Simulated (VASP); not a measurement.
**How U changes CoSi**

Wanted: how far the results for CoSi hang on the Hubbard correction. The start is a cell from a database of measured crystal structures.

Method: PBEsol, spin-polarised from a ferromagnetic start; plane waves and PAW (Co, Si), in the first sound run; inputs show where later runs differ, in VASP 6.6.1.

Most raw output is cut from this account.

The database entry behind the starting cell differs from later determinations by our own check (0.1 to 0.3 % short, probably kX units), so it need not match the best structure at ambient conditions.

## (1) Starting point

It takes space group P2_13 (No. 198, cubic). Conventional cell: a = 4.438 Å, b = 4.438 Å, c = 4.438 Å, α = 90.00°, β = 90.00°, γ = 90.00°. Co has 7 Si at 2.28 to 2.47 Å nearest. Nearest to Si lie 7 Co at 2.28 to 2.47 Å. Farther neighbours are not listed.

## (2) Series over U, start order fm, U 0

U penalises partly filled orbitals; repeating the run over U shows how far moments and gap depend on it.

INCAR reads:

```
SYSTEM = CoSi
PREC = Normal
ENCUT = 350
EDIFF = 1E-06
NELM = 150
ISMEAR = 0
SIGMA = 0.05
LREAL = .FALSE.
ALGO = Normal
GGA = PS
NBANDS = 40
ISPIN = 2
MAGMOM = 2 2 2 2 0 0 0 0
LASPH = .TRUE.
LMAXMIX = 4
LORBIT = 11
LWAVE = .FALSE.
LCHARG = .FALSE.
AMIX = 0.2
BMIX = 1E-04
AMIX_MAG = 0.8
BMIX_MAG = 1E-04
NEDOS = 1200
```

POSCAR reads:

```
CoSi
1.0
    4.4380000000      0.0000000000      0.0000000000
    0.0000000000      4.4380000000      0.0000000000
    0.0000000000      0.0000000000      4.4380000000
Co Si
4 4
Direct
    0.8600000000      0.6400000000      0.3600000000
    0.6400000000      0.3600000000      0.8600000000
    0.3600000000      0.8600000000      0.6400000000
    0.1400000000      0.1400000000      0.1400000000
    0.1570000000      0.3430000000      0.6570000000
    0.3430000000      0.6570000000      0.1570000000
    0.6570000000      0.1570000000      0.3430000000
    0.8430000000      0.8430000000      0.8430000000
```

KPOINTS reads:

```
Automatic mesh
0
Gamma
4 4 4
0 0 0
```

The projector-augmented-wave data sets are Co and Si (PBE family, release 64).

Command:

```sh
$ mpirun -np 1 vasp_std
```

It took 26 s on 1 MPI rank of AMD EPYC 9R14 (Zen 4), shared host; peak memory 0.12 GiB.

The k-mesh is coarse for a metal. The PAW data sets were made with PBE, which is usual practice but a small mismatch for other functionals.

Numbers from this step:

```
electronic cycles                               : 17
electrons                                       : 52
free energy (TOTEN)                             : -59.7518 eV
energy at zero smearing                         : -59.7501 eV
Fermi energy                                    : 11.94 eV
labelled metallic, from the levels on this mesh : yes
```

The spin moment in the PAW sphere vanishes on all atoms.

Force by atom:

```csv
atom,x (eV/Å),y (eV/Å),z (eV/Å),size
Co1,-0.141,0.141,-0.141,0.244
Co2,0.141,-0.141,-0.141,0.244
Co3,-0.141,-0.141,0.141,0.244
Co4,0.141,0.141,0.141,0.244
Si5,0.037,-0.037,0.037,0.064
Si6,-0.037,0.037,0.037,0.064
Si7,0.037,0.037,-0.037,0.064
Si8,-0.037,-0.037,-0.037,0.064
```

Energy at zero smearing: -59.75007 eV.

## (3) Series over U, start order AFM, U 0

This step: PBEsol, spin-polarised from an antiferromagnetic start; plane waves and PAW (Co, Si) (VASP 6.6.1).

Changes to INCAR since step 2:

```diff
@@ -12,3 +12,3 @@
 ISPIN = 2
-MAGMOM = 2 2 2 2 0 0 0 0
+MAGMOM = 2 -2 2 -2 0 0 0 0
 LASPH = .TRUE.
```

POSCAR is that of step 2.

KPOINTS is that of step 2.

Command:

```sh
$ mpirun -np 1 vasp_std
```

Elapsed: 51 s, on 1 MPI rank; peak memory 0.15 GiB.

Numbers from this step:

```yaml
dos_at_the_fermi_level: 2.925 states/eV/cell
```

The density of states has structure finer than the step of the table below, so its rows give means over 0.5 eV, whole bins alone (the curve runs from -12.0 to 7.94 eV). Peaks (eV: height): total -2.77: 23.7, -2.45: 15.8, -1.24: 18.0, 5.53: 16.2; Co s -6.72: 1.27, -5.43: 0.856, 3.51: 1.27, 5.53: 1.07; Co p -2.77: 1.26, 5.53: 1.87, 6.25: 1.19, 6.49: 1.16; Co d -2.77: 16.6, -1.24: 16.2, -0.84: 12.3, -0.36: 11.8; Si s -11.48: 1.80, -11.08: 1.98, -9.95: 1.50, -8.26: 1.77.

Means over bins of 0.081 eV. The density of states by energy, zero at the Fermi level; means over each step; values in states/eV/cell:

```csv
energy (eV),total,Co s,Co p,Co d,Si s,Si p
-11.5,1.51,0.220,0.0990,0.0240,0.479,0.0518
-11.0,1.50,0.184,0.116,0.0315,0.478,0.0573
-10.5,0.858,0.0408,0.0963,0.0276,0.300,0.0279
-10.0,1.75,0.0693,0.186,0.0947,0.588,0.0776
-9.5,1.36,0.164,0.0981,0.0834,0.361,0.101
-9.0,1.39,0.157,0.0969,0.113,0.355,0.115
-8.5,2.19,0.116,0.186,0.257,0.629,0.154
-8.0,1.58,0.105,0.117,0.213,0.418,0.128
-7.5,0.313,0.0514,0.0220,0.0325,0.0662,0.0294
-7.0,2.57,0.223,0.157,0.487,0.512,0.269
-6.5,1.89,0.296,0.135,0.250,0.105,0.344
-6.0,2.10,0.187,0.135,0.481,0.0490,0.424
-5.5,3.24,0.364,0.215,0.834,0.130,0.565
-5.0,2.70,0.150,0.278,0.707,0.0568,0.556
-4.5,5.21,0.264,0.395,1.89,0.228,0.790
-4.0,3.45,0.0498,0.239,1.71,0.0693,0.489
-3.5,6.38,0.0972,0.393,3.62,0.0767,0.684
-3.0,10.9,0.136,0.559,7.28,0.0829,0.629
-2.5,12.0,0.0923,0.577,8.53,0.0488,0.643
-2.0,7.64,0.0268,0.252,5.95,0.0251,0.321
-1.5,10.5,0.0154,0.123,9.25,0.0213,0.171
-1.0,10.9,0.0168,0.161,9.77,0.0301,0.129
-0.5,7.03,0.0254,0.154,6.25,0.0254,0.135
0.0,3.33,0.0271,0.0884,2.84,0.0230,0.111
0.5,2.82,0.0285,0.116,2.12,0.0550,0.175
1.0,2.90,0.0523,0.137,1.97,0.0876,0.228
1.5,2.72,0.0386,0.110,1.70,0.218,0.220
2.0,3.23,0.0762,0.164,1.80,0.282,0.300
2.5,4.79,0.217,0.197,2.20,0.484,0.572
3.0,3.19,0.284,0.144,1.22,0.268,0.408
3.5,4.12,0.425,0.241,1.30,0.287,0.553
4.0,4.00,0.247,0.287,1.12,0.274,0.694
4.5,2.57,0.282,0.182,0.599,0.168,0.392
5.0,2.82,0.115,0.290,0.643,0.132,0.579
5.5,5.37,0.281,0.613,0.981,0.292,1.13
6.0,1.60,0.0987,0.201,0.274,0.0293,0.306
6.5,5.90,0.412,0.672,0.872,0.188,1.08
7.0,1.14,0.0268,0.115,0.189,0.0390,0.285
7.5,2.60,0.150,0.251,0.407,0.0955,0.549
```

Force by atom:

(Unchanged from step 2.)

Energy at zero smearing: -59.75007 eV.

## (4) Series over U, start order fm, U 4

This step: PBEsol, DFT+U (Co d 4 eV), spin-polarised from a ferromagnetic start; plane waves and PAW (Co, Si) (VASP 6.6.1).

Changes to INCAR since step 3:

```diff
@@ -12,3 +12,9 @@
 ISPIN = 2
-MAGMOM = 2 -2 2 -2 0 0 0 0
+MAGMOM = 2 2 2 2 0 0 0 0
+LDAU = .TRUE.
+LDAUTYPE = 2
+LDAUL = 2 -1
+LDAUU = 4 0
+LDAUJ = 0 0
+LDAUPRINT = 1
 LASPH = .TRUE.
```

POSCAR is that of step 3.

KPOINTS is that of step 3.

Command:

```sh
$ mpirun -np 1 vasp_std
```

The job ended after 32 s (1 MPI rank; peak memory 0.12 GiB).

The magnetic state follows from one typed start and may not be the lowest. A U on the itinerant d states of such a compound is hard to justify; it moves the bands at the Fermi level and favours large moments.

Spin moment in the PAW sphere by atom:

```csv
atom,spin moment in the PAW sphere (μB)
Co1,0.890
Co2,0.890
Co3,0.890
Co4,0.890
Si5,-0.020
Si6,-0.020
Si7,-0.020
Si8,-0.020
```

Energy at zero smearing: -45.59383 eV.

## (5) Series over U, start order AFM, U 4

This step: PBEsol, DFT+U (Co d 4 eV), spin-polarised from an antiferromagnetic start; plane waves and PAW (Co, Si) (VASP 6.6.1).

Changes to INCAR since step 4:

```diff
@@ -12,3 +12,3 @@
 ISPIN = 2
-MAGMOM = 2 2 2 2 0 0 0 0
+MAGMOM = 2 -2 2 -2 0 0 0 0
 LDAU = .TRUE.
```

POSCAR is that of step 4.

KPOINTS is that of step 4.

Command:

```sh
$ mpirun -np 1 vasp_std
```

Run time: 94 s. Hardware: 1 MPI rank; peak memory 0.16 GiB.

The gap is read on the k-mesh alone, so it is an upper bound where the band edges lie off the mesh. The gap is under twice the smearing width, so the edge states are partly filled and the run can't tell a small gap from a semimetal.

Energy at zero smearing: -45.56287 eV.

## (6) Series over U, start order fm, U 5

This step: PBEsol, DFT+U (Co d 5 eV), spin-polarised from a ferromagnetic start; plane waves and PAW (Co, Si) (VASP 6.6.1).

Changes to INCAR since step 5:

```diff
@@ -12,3 +12,3 @@
 ISPIN = 2
-MAGMOM = 2 -2 2 -2 0 0 0 0
+MAGMOM = 2 2 2 2 0 0 0 0
 LDAU = .TRUE.
@@ -16,3 +16,3 @@
 LDAUL = 2 -1
-LDAUU = 4 0
+LDAUU = 5 0
 LDAUJ = 0 0
```

POSCAR is that of step 5.

KPOINTS is that of step 5.

Command:

```sh
$ mpirun -np 1 vasp_std
```

The job ended after 37 s (1 MPI rank; peak memory 0.12 GiB).

Spin moment in the PAW sphere by atom:

```csv
atom,spin moment in the PAW sphere (μB)
Co1,1.13
Co2,1.13
Co3,1.13
Co4,1.13
Si5,-0.03
Si6,-0.03
Si7,-0.03
Si8,-0.03
```

Energy at zero smearing: -42.68251 eV.

The run ends at a pressure of -5.34 GPa, with forces up to 0.10 eV/Å.

## (7) Series over U, start order AFM, U 5

This step: PBEsol, DFT+U (Co d 5 eV), spin-polarised from an antiferromagnetic start; plane waves and PAW (Co, Si) (VASP 6.6.1).

Changes to INCAR since step 6:

```diff
@@ -12,3 +12,3 @@
 ISPIN = 2
-MAGMOM = 2 2 2 2 0 0 0 0
+MAGMOM = 2 -2 2 -2 0 0 0 0
 LDAU = .TRUE.
```

POSCAR is that of step 6.

KPOINTS is that of step 6.

Command:

```sh
$ mpirun -np 1 vasp_std
```

Run time: 2.2 min. Hardware: 1 MPI rank; peak memory 0.16 GiB.

A gap read on the k-mesh alone can miss the band edges.

Energy at zero smearing: -42.40541 eV.

## (8) Series over U, start order fm, U 6

This step: PBEsol, DFT+U (Co d 6 eV), spin-polarised from a ferromagnetic start; plane waves and PAW (Co, Si) (VASP 6.6.1).

Changes to INCAR since step 7:

```diff
@@ -12,8 +12,8 @@
 ISPIN = 2
-MAGMOM = 2 -2 2 -2 0 0 0 0
+MAGMOM = 2 2 2 2 0 0 0 0
 LDAU = .TRUE.
-LDAUTYPE = 2
+LDAUTYPE = 1
 LDAUL = 2 -1
-LDAUU = 5 0
-LDAUJ = 0 0
+LDAUU = 6 0
+LDAUJ = 0.5 0
 LDAUPRINT = 1
```

POSCAR is that of step 7.

KPOINTS is that of step 7.

Command:

```sh
$ mpirun -np 1 vasp_std
```

Elapsed: 42 s, on 1 MPI rank; peak memory 0.12 GiB.

Energy at zero smearing: -41.53765 eV.

The run ends at a pressure of -4.43 GPa, with forces up to 0.083 eV/Å.

## (9) Series over U, start order AFM, U 6

This step: PBEsol, DFT+U (Co d 6 eV), spin-polarised from an antiferromagnetic start; plane waves and PAW (Co, Si) (VASP 6.6.1).

Changes to INCAR since step 8:

```diff
@@ -12,3 +12,3 @@
 ISPIN = 2
-MAGMOM = 2 2 2 2 0 0 0 0
+MAGMOM = 2 -2 2 -2 0 0 0 0
 LDAU = .TRUE.
```

POSCAR is that of step 8.

KPOINTS is that of step 8.

Command:

```sh
$ mpirun -np 1 vasp_std
```

The job ended after 7.7 min (1 MPI rank; peak memory 0.16 GiB).

Spin moment in the PAW sphere by atom:

```csv
atom,spin moment in the PAW sphere (μB)
Co1,0.962
Co2,-0.962
Co3,0.962
Co4,-0.962
Si5,0.014
Si6,-0.014
Si7,0.014
Si8,-0.014
```

Energy at zero smearing: -41.08480 eV.

The run ends at a pressure of -6.92 GPa, with forces up to 0.18 eV/Å.

## (10) Series over U, start order fm, U 8

This step: PBEsol, DFT+U (Co d 8 eV), spin-polarised from a ferromagnetic start; plane waves and PAW (Co, Si) (VASP 6.6.1).

Changes to INCAR since step 9:

```diff
@@ -12,8 +12,8 @@
 ISPIN = 2
-MAGMOM = 2 -2 2 -2 0 0 0 0
+MAGMOM = 2 2 2 2 0 0 0 0
 LDAU = .TRUE.
-LDAUTYPE = 1
+LDAUTYPE = 2
 LDAUL = 2 -1
-LDAUU = 6 0
-LDAUJ = 0.5 0
+LDAUU = 8 0
+LDAUJ = 0 0
 LDAUPRINT = 1
```

POSCAR is that of step 9.

KPOINTS is that of step 9.

Command:

```sh
$ mpirun -np 1 vasp_std
```

The job ended after 55 s (1 MPI rank; peak memory 0.12 GiB).

The density of states holds every band computed, so its fall toward the upper end of the range is no gap.

Energy at zero smearing: -35.03607 eV.

## (11) Series over U, start order AFM, U 8

This step: PBEsol, DFT+U (Co d 8 eV), spin-polarised from an antiferromagnetic start; plane waves and PAW (Co, Si) (VASP 6.6.1).

Changes to INCAR since step 10:

```diff
@@ -12,3 +12,3 @@
 ISPIN = 2
-MAGMOM = 2 2 2 2 0 0 0 0
+MAGMOM = 2 -2 2 -2 0 0 0 0
 LDAU = .TRUE.
```

POSCAR is that of step 10.

KPOINTS is that of step 10.

Command:

```sh
$ mpirun -np 1 vasp_std
```

The job ended after 7 min (1 MPI rank; peak memory 0.16 GiB).

Spin moment in the PAW sphere by atom:

```csv
atom,spin moment in the PAW sphere (μB)
Co1,1.68
Co2,-1.68
Co3,1.68
Co4,-1.68
Si5,0.02
Si6,-0.02
Si7,0.02
Si8,-0.02
```

Energy at zero smearing: -34.50353 eV.

The run ends at a pressure of 11.93 GPa, with forces up to 0.37 eV/Å.

## (12) Summary

This step: DFT+U series, PBEsol; plane waves and PAW (VASP 6.6.1).

This step runs nothing: it gathers the runs above.

Energies at different U are not comparable. U series, by row:

```csv
U (eV),J (eV),LDAUTYPE,start,energy (eV/atom),mean moment (μB),gap on the mesh (eV),pressure (GPa)
0,0,-,fm,-7.469,0,0,-7.346
0,0,-,afm,-7.469,0,0,-7.365
4,0,2,fm,-5.699,0.89,0,-8.65
4,0,2,afm,-5.695,0.633,0.026,-12.9
5,0,2,fm,-5.335,1.13,0,-5.339
5,0,2,afm,-5.301,0.909,0.6058,-9.64
6,0.5,1,fm,-5.192,1.156,0,-4.426
6,0.5,1,afm,-5.136,0.962,0.4728,-6.925
8,0,2,fm,-4.38,1.308,0,-1.01
8,0,2,afm,-4.313,1.683,0,11.93
```

## (13) Outcome

| Item | Value |
| --- | --- |
| U = 0 eV, J = 0 eV, fm start | mean size of the moments 0.00 μB |
| U = 0 eV, J = 0 eV, afm start | mean size of the moments 0.00 μB |
| U = 4 eV, J = 0 eV, fm start | mean size of the moments 0.89 μB |
| U = 4 eV, J = 0 eV, afm start | mean size of the moments 0.63 μB |
| U = 5 eV, J = 0 eV, fm start | mean size of the moments 1.13 μB |
| U = 5 eV, J = 0 eV, afm start | mean size of the moments 0.91 μB |
| U = 6 eV, J = 0.5 eV, fm start | mean size of the moments 1.16 μB |
| U = 6 eV, J = 0.5 eV, afm start | mean size of the moments 0.96 μB |
| U = 8 eV, J = 0 eV, fm start | mean size of the moments 1.31 μB |
| U = 8 eV, J = 0 eV, afm start | mean size of the moments 1.68 μB |

What this shows: For the ferromagnetic start without J, from U = 0 to 8 eV the mean moment goes from 0.00 to 1.31 μB, the cell stays metallic, and the pressure goes from -7.3 to -1.0 GPa. A jump between neighbouring rows can also mean that the runs ended in different spin or orbital states. U acts inside the PAW spheres, so the same number means something else in a code with other projectors.

## Rerun: the electronic cycle stopped too early

The electronic cycle of the single point in step 9 ended like this:

```text
DAV: 128    -0.410847739925E+02   -0.35404E-04   -0.12667E-03  5704   0.279E-01    0.172E-01
DAV: 129    -0.410848002660E+02   -0.26274E-04   -0.12240E-04  4624   0.110E-01    0.171E-01
DAV: 130    -0.410848003630E+02   -0.96918E-07   -0.27031E-06  3480   0.168E-02
```

It met EDIFF = 1e-06 eV while the density's residual, rms(c) in the last column, was still 0.017. EDIFF only tests the change in energy from one step to the next, and that can pause while the density is still moving.

The rerun has a tighter EDIFF. Gentler mixing helps it to converge. Changes to INCAR:

```diff
-EDIFF = 1E-06
+EDIFF = 1E-09
-NELM = 150
+NELM = 500
-AMIX = 0.2
+AMIX = 0.1
-BMIX = 1E-04
+BMIX = 1
-AMIX_MAG = 0.8
+AMIX_MAG = 0.4
-BMIX_MAG = 1E-04
+BMIX_MAG = 1
+KPAR = 2
+AMIN = 0.01
```

KPAR shares the k points among the ranks. Started by `mpirun -np 2 vasp_std`, it ends with:

```text
DAV: 115    -0.410857045140E+02   -0.14106E-08   -0.45883E-09  2256   0.572E-04    0.261E-05
DAV: 116    -0.410857045127E+02    0.12915E-08   -0.19823E-09  2560   0.527E-04    0.338E-05
DAV: 117    -0.410857045131E+02   -0.34470E-09   -0.46980E-10  2208   0.218E-04
   1 F= -.41085705E+02 E0= -.41085705E+02  d E =-.139230E-10  mag=     0.0000
```

The runs of the test:

| run | EDIFF (eV) | last rms(c) | energy (eV) | gap (eV) | pressure (GPa) | largest atomic moment (μB) | wall time |
| --- | --- | --- | --- | --- | --- | --- | --- |
| first run | 1e-06 | 1.7e-02 | -41.0848 | 0.473 | -6.92 | 0.962 | 7.7 min |
| test | 1e-08 | 2.9e-05 | -41.0857 | 0.454 | -7.71 | 0.966 | 4.1 min |
| rerun | 1e-09 | 3.4e-06 | -41.0857 | 0.454 | -7.71 | 0.966 | 4.8 min |

The last step of the series changes these results by at most 0.001 eV, 0.01 GPa and 0.001 μB, which is about how well the rerun is converged in this setting. The first run was on 1 MPI rank of AMD EPYC 9R14 (Zen 4), shared host. The new runs used another build of VASP 6.6.1, on 2 MPI ranks of AMD EPYC (Zen 3) in a virtual machine, shared host.

The pressure goes from -6.92 to -7.71 GPa. The new values replace the first ones. The other numbers above are still those of the first settings.

[Lines on the potential files, build, host, timing and source positions are cut from VASP's logs without a mark.]

[Logs are printed without paths, hosts, clocks, repeated set-up lines and the standing remarks that a program may print on its own settings, such as how far it seeks lower states.]

[Hosts, paths, dates, database ids (printed as entryN), source tags and the programs' standing remarks are cut or masked in the printed files.]

[In band tables of VASP the shares of atoms and orbitals are scaled to a sum of 1 inside the atoms' spheres.]

[Runs that stopped without an error message from VASP are left out.]
